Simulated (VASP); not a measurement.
# OsBr2 in VASP: notebook

The runs below take OsBr2 through relaxation of cell and atoms, with PBE, PBEsol, LDA.

Program: VASP 6.6.1. These are calculated values, not measurements. Logs are shortened: lines on timing, memory, paths and dates and some standing lists are left out, and cuts for length are marked.

## (1) The cell of the first run

The cell holds a slab with vacuum, 3 atoms: a = 3.907 Å, b = 3.907 Å, c = 18.000 Å, α = 90.00°, β = 90.00°, γ = 120.00°.

## (2) Relaxation of cell and atoms, PBE

File INCAR:

```
PREC = Accurate
ENCUT = 600
EDIFF = 1E-7
ISMEAR = -1
SIGMA = 0.02
LREAL = F
LASPH = T
NELM = 60
ALGO = Normal
ISIF = 3
LWAVE = F
LCHARG = F
LDIPOL = T
IDIPOL = 3
DIPOL = 0.5 0.5 0.500
GGA = PE
IBRION = 2
NSW = 80
EDIFFG = -0.005
```

File KPOINTS:

```
regular mesh
0
Gamma
  12 12 1
```

File POSCAR:

```
OsBr2
1.0
    3.9072890400      0.0000000000      0.0000000000
   -1.9536445200      3.3838115686      0.0000000000
    0.0000000000      0.0000000000     18.0000000000
Os Br
1 2
Direct
    0.0000000000      0.0000000000      0.5000000000
    0.3333333333      0.6666666667      0.5882044513
    0.6666666667      0.3333333333      0.4117955487
```

Potentials or basis: VASP PAW PBE potentials, release 64 (Os, Br).

On the command line:

```bash
> cat potpaw_PBE.64/Os/POTCAR potpaw_PBE.64/Br/POTCAR > POTCAR
> mpirun -np 1 vasp_std > vasp.out
```

OUTCAR:

```text
PREC = Accurate
   ENCUT = 600
   EDIFF = 1E-7
   ISMEAR = -1
   LREAL = F
   LASPH = T
   NELM = 60
   ISIF = 3
   GGA = PE
   IBRION = 2
   NSW = 80
   EDIFFG = -0.005

 ion  position               nearest neighbor table
   1  0.000  0.000  0.500-   2 2.76   3 2.76   3 2.76   2 2.76   3 2.76   2 2.76
   2  0.333  0.667  0.588-   1 2.76   1 2.76   1 2.76
   3  0.667  0.333  0.412-   1 2.76   1 2.76   1 2.76

  LATTYP: Found a hexagonal cell.
 ALAT       =     3.9072890400
 C/A-ratio  =     4.6067746245

  Lattice vectors:

 A1 = (   3.9072890400,   0.0000000000,   0.0000000000)
 A2 = (  -1.9536445200,   3.3838115686,   0.0000000000)
 A3 = (   0.0000000000,   0.0000000000,  18.0000000000)

Analysis of symmetry for initial positions (statically):
=====================================================================
 Subroutine PRICEL returns:
 Original cell was already a primitive cell.

 Routine SETGRP: Setting up the symmetry group for a
 hexagonal supercell.

 Subroutine GETGRP returns: Found 12 space group operations
 (whereof 12 operations were pure point group operations)
 out of a pool of 24 trial point group operations.

The static configuration has the point symmetry D_3d.

Analysis of symmetry for dynamics (positions and initial velocities):
=====================================================================
 Subroutine PRICEL returns:
 Original cell was already a primitive cell.

 Routine SETGRP: Setting up the symmetry group for a
 hexagonal supercell.

 Subroutine GETGRP returns: Found 12 space group operations
 (whereof 12 operations were pure point group operations)
 out of a pool of 24 trial point group operations.

The dynamic configuration has the point symmetry D_3d.

 Subroutine INISYM returns: Found 12 space group operations
 (whereof 12 operations are pure point group operations),
 and found     1 'primitive' translations

----------------------------------------------------------------------------------------

                                     Primitive cell

  volume of cell :     237.9875

  direct lattice vectors                    reciprocal lattice vectors
     3.907289040  0.000000000  0.000000000     0.255931924  0.147762365  0.000000000
    -1.953644520  3.383811569  0.000000000     0.000000000  0.295524730  0.000000000
     0.000000000  0.000000000 18.000000000     0.000000000  0.000000000  0.055555556

  length of vectors
     3.907289040  3.907289040 18.000000000     0.295524730  0.295524730  0.055555556

  position of ions in fractional coordinates (direct lattice)
     0.000000000  0.000000000  0.500000000
     0.333333333  0.666666667  0.588204451
     0.666666667  0.333333333  0.411795549

  ion indices of the primitive-cell ions
   primitive index   ion index
                 1           1
                 2           2
                 3           3

----------------------------------------------------------------------------------------

 KPOINTS: regular mesh

Automatic generation of k-mesh.
 Grid dimensions read from file:
 generate k-points for:   12   12    1

 Generating k-lattice:

  Cartesian coordinates                     Fractional coordinates (reciprocal lattice)
     0.021327660  0.012313530  0.000000000     0.083333333 -0.000000000  0.000000000
     0.000000000  0.024627061  0.000000000     0.000000000  0.083333333  0.000000000
     0.000000000  0.000000000  0.055555556     0.000000000  0.000000000  1.000000000

  Length of vectors
     0.024627061  0.024627061  0.055555556

  Shift w.r.t. Gamma in fractional coordinates (k-lattice)
     0.000000000  0.000000000  0.000000000

 Subroutine IBZKPT returns following result:
 ===========================================

 Found     19 irreducible k-points:

 Following reciprocal coordinates:
            Coordinates               Weight
  0.000000  0.000000  0.000000      1.000000
  0.083333  0.000000  0.000000      6.000000
  0.166667 -0.000000  0.000000      6.000000
  0.250000 -0.000000  0.000000      6.000000
  0.333333  0.000000  0.000000      6.000000
  0.416667 -0.000000  0.000000      6.000000
[... 11 lines left out ...]
  0.333333  0.250000  0.000000     12.000000
  0.333333  0.333333  0.000000      2.000000
   k-points           NKPTS =     19   k-points in BZ     NKDIM =     19   number of bands    NBANDS=     15
   number of dos      NEDOS =    301   number of ions     NIONS =      3
   total plane-waves  NPLWV = 147456
   dimension x,y,z NGX =    32 NGY =   32 NGZ =  144
   dimension x,y,z NGXF=    64 NGYF=   64 NGZF=  288
   ions per type =               1   2
   NGX,Y,Z   is equivalent  to a cutoff of  13.62, 13.62, 13.30 a.u.
   NGXF,Y,Z  is equivalent  to a cutoff of  27.23, 27.23, 26.60 a.u.
 SYSTEM =  unknown system
   PREC   = accura    normal or accurate (medium, high low for compatibility)
   ISTART =      0    job   : 0-new  1-cont  2-samecut
   ICHARG =      2    charge: 1-file 2-atom 10-const
   ISPIN  =      1    spin polarized calculation?
   LNONCOLLINEAR =      F non collinear calculations
   LSORBIT =      F    spin-orbit coupling
   LASPH  =      T    aspherical Exc in radial PAW
   ENCUT  =  600.0 eV  44.10 Ry    6.64 a.u.   7.80  7.80 35.95*2*pi/ulx,y,z
   NELM   =     60;   NELMIN=  2; NELMDL= -5     # of ELM steps
   EDIFF  = 0.1E-06   stopping-criterion for ELM
   LREAL  =      F    real-space projection
   EDIFFG = -.5E-02   stopping-criterion for IOM
   NSW    =     80    number of steps for IOM
   IBRION =      2    ionic relax: 0-MD 1-quasi-New 2-CG
   NFREE  =      1    steps in history (QN), initial steepest desc. (CG)
   ISIF   =      3    stress and relaxation
   ISYM   =      2    0-nonsym 1-usesym 2-fastsym
   POTIM  = 0.5000    time-step for ionic-motion
   TEBEG  =    0.0;   TEEND  =   0.0 temperature during run
   PSTRESS=    0.0 pullay stress
   NELECT =      22.0000    total number of electrons
   NUPDOWN=      -1.0000    fix difference up-down
   EMIN   =  10.00;   EMAX   =-10.00  energy-range for DOS
   EFERMI =   0.00;   METHOD = LEGACY
   ISMEAR =    -1;   SIGMA  =   0.02  broadening in eV -4-tet -1-fermi 0-gaus
   EFERMI_NEDOS =   21; number of points for ismear=-14 and -15
   IALGO  =     38    algorithm
   IMIX   =      4    mixing-type and parameters
     AMIX     =   0.40;   BMIX     =  1.00
     AMIX_MAG =   1.60;   BMIX_MAG =  1.00
  volume/ion in A,a.u.               =      79.33       535.34
  Fermi-wavevector in a.u.,A,eV,Ry     =   0.740226  1.398824  7.455101  0.547934
  Thomas-Fermi vector in A             =   1.834577
   LORBIT       =      0    0 simple, 1 ext, 2 COOP (PROOUT), +10 PAW based schemes
   GGA     = PE    functional components
   LHFCALC =     F    Hartree Fock is set to
   AEXX    =    0.0000 exact exchange contribution
   IVDW    =     0    specifies the selected vdW correction
   LEPSILON=     F    determine dielectric tensor
   LRPA    =     F    only Hartree local field effects (RPA)
 conjugate gradient relaxation of ions
 non-spin polarized calculation
  energy-cutoff  :      600.00
  volume of cell :      237.99
 maximum number of plane-waves:      7968
 NGX is ok and might be reduce to    32
   NGX = 15   NGY = 15   NGZ = 71

--------------------------------------- Ionic step        1  -------------------------------------------

 number of electron      22.0000002 magnetization

 Free energy of the ion-electron system (eV)
  ---------------------------------------------------
  ext. energy  EPLUGINS =         0.00000000
  ---------------------------------------------------
  free energy    TOTEN  =       -12.44308792 eV

  energy without entropy =      -12.44308792  energy(sigma->0) =      -12.44308792

------------------------ aborting loop because EDIFF is reached ----------------------------------------

  FORCE on cell =-STRESS in cart. coord.  units (eV):
  Direction    XX          YY          ZZ          XY          YZ          ZX
  --------------------------------------------------------------------------------------
  -------------------------------------------------------------------------------------
  Total       -5.0165100     -5.0165100     -7.4499047      0.0000000      0.0000000      0.0000000
  in kB      -33.7720983    -33.7720983    -50.1541744      0.0000000      0.0000000      0.0000000
  external PRESSURE =     -39.2327903 kB  Pullay stress =       0.0000000 kB
[... 92 lines left out ...]
  FREE ENERGIE OF THE ION-ELECTRON SYSTEM (eV)
  ---------------------------------------------------
  free  energy   TOTEN  =       -13.3293628802 eV

  energy  without entropy=      -13.3293628802  energy(sigma->0) =      -13.32936288

 dipolmoment           0.000000      0.000000      0.000000 electrons x Angstroem

[... ionic steps 4 to 7 ...]

--------------------------------------- Ionic step        8  -------------------------------------------

 number of electron      21.9999999 magnetization

------------------------ aborting loop because EDIFF is reached ----------------------------------------
[... 69 lines left out ...]
--------------------------------------- Ionic step       10  -------------------------------------------

 number of electron      21.9999999 magnetization

 dipolmoment          -0.000000      0.000000      0.000000 electrons x Angstroem

 Free energy of the ion-electron system (eV)
  ---------------------------------------------------
  ext. energy  EPLUGINS =         0.00000000
  ---------------------------------------------------
  free energy    TOTEN  =       -13.46551202 eV

  energy without entropy =      -13.46551202  energy(sigma->0) =      -13.46551202

 E-fermi :  -0.8711     XC(G=0):  -4.0889

 val. band max:       -1.3055771441   @ k =   0.1667   0.0833   0.0000
 cond. band min:      -0.1148521822   @ k =   0.2500  -0.0000   0.0000
 fundamental gap:      1.1907249619
 Fermi energy:        -0.8710914757

 k-point     1 :       0.0000    0.0000    0.0000
  band No.  band energies     occupation
      1     -18.7049      2.00000
      2     -17.5475      2.00000
      3      -7.7641      2.00000
      4      -7.2381      2.00000
      5      -7.2381      2.00000
      6      -4.6666      2.00000
      7      -4.5323      2.00000
      8      -4.5323      2.00000
      9      -2.6454      2.00000
     10      -2.6454      2.00000
     11      -1.7100      2.00000
     12       0.9085      0.00000
     13       0.9085      0.00000
     14       1.4720      0.00000
[... 313 lines left out ...]
      4      -7.4296      2.00000
      5      -7.4296      2.00000
      6      -5.8403      2.00000
      7      -5.8403      2.00000
      8      -5.7772      2.00000
      9      -2.2807      2.00000
     10      -1.5790      2.00000
     11      -1.5790      2.00000
     12       0.3208      0.00000
     13       0.3208      0.00000
     14       3.7556      0.00000
     15       5.5679      0.00000

------------------------ aborting loop because EDIFF is reached ----------------------------------------

 vacuum level on the upper side and lower side of the slab       (xc-potential included)        -0.129        -0.129

  FORCE on cell =-STRESS in cart. coord.  units (eV):
  Direction    XX          YY          ZZ          XY          YZ          ZX
  --------------------------------------------------------------------------------------
  -------------------------------------------------------------------------------------
  Total        0.0092557      0.0092557     -0.0129967     -0.0000000     -0.0000000      0.0000000
  in kB        0.0745594      0.0745594     -0.1046950     -0.0000000     -0.0000000      0.0000000
  external PRESSURE =       0.0148080 kB  Pullay stress =       0.0000000 kB
[... 18 lines left out ...]
  FREE ENERGIE OF THE ION-ELECTRON SYSTEM (eV)
  ---------------------------------------------------
  free  energy   TOTEN  =       -13.4655120167 eV

  energy  without entropy=      -13.4655120167  energy(sigma->0) =      -13.46551202

 reached required accuracy - stopping structural energy minimisation

 vacuum level on the upper side and lower side of the slab         2.923         2.923
```

It took 6.9 min on 1 thread of Intel Xeon 6975P-C (Granite Rapids), shared host; peak memory 0.48 GiB.

Results:

```yaml
Free_energy: -13.4655 eV
Relaxed_cell: a = 3.832 Å, b = 3.832 Å, c = 15.641 Å, α = 90.00°, β = 90.00°, γ = 120.00°
Space_group_after_relaxing_to_0.1_Å: P-3m1 (No. 164)
Energy_gained_by_relaxing: 340.8 meV/atom
Ionic_steps: 10
Largest_force_after_relaxing: 0.004 eV/Å
Band_gap_on_the_k_mesh: 1.19 eV
```

Forces in eV/Å, atoms in the order of the input:
```
Os   0.000  0.000  0.000
Br   0.000  0.000 -0.004
Br   0.000  0.000  0.004
```

Step by step:
```csv
step,energy change (eV),largest force (eV/Å),pressure (GPa),volume (Å³)
1,0.0000,2.3440,-3.92,237.99
2,-0.5923,1.2614,5.56,177.04
3,-0.8863,0.5772,0.37,195.52
4,-0.8870,0.5160,0.54,194.72
5,-0.9930,0.2639,0.24,197.17
6,-1.0224,0.0011,-0.03,199.08
7,-1.0224,0.0131,-0.02,199.00
8,-1.0224,0.0086,0.03,198.73
9,-1.0224,0.0022,0.01,198.87
10,-1.0224,0.0045,0.00,198.89
```

Final structure:
```yaml
crystal:
  lattice:
    - [3.83182, 0.00000, 0.00000]
    - [-1.91591, 3.31845, 0.00000]
    - [0.00000, 0.00000, 15.64147]
  atoms:
    - { symbol: Os, position: [0.00000, 0.00000, 0.50000] }
    - { symbol: Br, position: [0.33333, 0.66667, 0.58076] }
    - { symbol: Br, position: [0.66667, 0.33333, 0.41924] }
```

Caveat: the volume moved by over 15 % at a fixed basis, so the end points are rough; the relaxation moved the vacuum too, so the length across it says nothing of the material; spin-orbit coupling is left out, which moves the levels of the heavy elements.

(Part 1 of 2 ends here.)

Refining the calculation:

A setting needs another look in one of the VASP runs behind these results (OsBr2, PBE, 12×12×1 mesh). ISIF = 3 relaxes the whole cell, including the vector across the vacuum. That length has no physical value to relax to, so the relaxed volume means nothing, and if the vacuum shrinks the periodic images begin to interact. Only the in-plane vectors should relax.

So the calculation was run again with this line in the INCAR, all else as before:

```
LATTICE_CONSTRAINTS = .TRUE. .TRUE. .FALSE.
```

|  | first run | second run |
| --- | --- | --- |
| length of the vector across the vacuum (Å) | 15.641 | 18.000 |
| relaxed length of the first cell vector (Å) | 3.832 | 3.832 |
| relaxed length of the second cell vector (Å) | 3.832 | 3.832 |
| gap on the k mesh (eV) | 1.19 | 1.19 |

The first run's third vector and volume are artefacts of the relaxation. The in-plane vectors agree to 0.002 Å, so those stand.

Both runs used VASP 6.6.1, the later one in a build with local bug fixes that don't change this comparison. The second took 9.6 min on one core of an Intel Xeon 6975P-C, on a shared host.
